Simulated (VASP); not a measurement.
A run of VASP 6.6.1 is set up as follows.

INCAR

```
PREC = Accurate ; ENCUT = 520
EDIFF = 1E-8 ; ISMEAR = 0
SIGMA = 0.01 ; LREAL = F
LASPH = T ; NELM = 80
ALGO = Normal ; ISIF = 2
LWAVE = F ; LCHARG = F
METAGGA = R2SCAN ; LMIXTAU = T
LCALCEPS = T
```

KPOINTS

```
Automatic mesh
0
Gamma
  8 8 8
```

POSCAR

```
BAs
1.0
    0.0000000000      2.2961928999      2.2961928999
    2.2961928999      0.0000000000      2.2961928999
    2.2961928999      2.2961928999      0.0000000000
B As
1 1
Direct
    0.0000000000      0.0000000000      0.0000000000
    0.2500000000      0.2500000000      0.2500000000
```

Potentials or basis: VASP PAW PBE potentials, release 64 (B, As).

The run is started by

```sh
$ cat potpaw_PBE.64/B/POTCAR potpaw_PBE.64/As/POTCAR > POTCAR
$ mpirun -np 1 vasp_std > vasp.out
```

Task: What does it give for the electronic dielectric tensor (diagonal)?

Result: 8.86.

Task: Predict the Born charges (mean of the diagonal).

Result: B -0.78; As +0.78 e.

Task: Estimate the band gap on the k mesh.

Result: 1.25 eV, indirect (least direct gap 3.59 eV).

Born effective charge tensors (e):
atom 1, B
```
-0.78  0.00  0.00
 0.00 -0.78  0.00
 0.00  0.00 -0.78
```
atom 2, As
```
0.78 0.00 0.00
0.00 0.78 0.00
0.00 0.00 0.78
```

Caveat: the cell differs from its parent crystal (strain -4.0%). A k mesh can miss the band edges.

Run time: the VASP run behind this (2 atoms in its input) took 7.1 min (wall time) on one MPI rank of Intel Xeon 6975P-C (Granite Rapids). The host was shared, so the time is rough.

Checking the settings:

The output of the VASP run above holds a warning:

```
One or more components of EFIELD_PEAD are too large for comfort. In
all probability, you are too near to the onset of Zener tunneling.
Possible SOLUTIONS:
) Choose a smaller electric field.
) Use a less dense grid of k-points.
```

The finite field is too strong for this gap and k mesh. Near the onset of Zener tunnelling the polarised state is no longer stable, and the response needn't be linear. A weaker field also needs a tight EDIFF, as the signal shrinks with it.

The run was repeated with this line in the INCAR, and nothing else changed:

```
EFIELD_PEAD = 0.002 0.002 0.002
```

The warning no longer appears.

|  | first run | second run |
| --- | --- | --- |
| electronic dielectric constant, mean of the diagonal | 8.86 | 8.81 |

Here the values hardly move, which could only be known by checking.

Both runs used VASP 6.6.1, the later one in a build with local bug fixes. The second took 12 min on one core of an Intel Xeon Platinum 8375C, on a shared host.
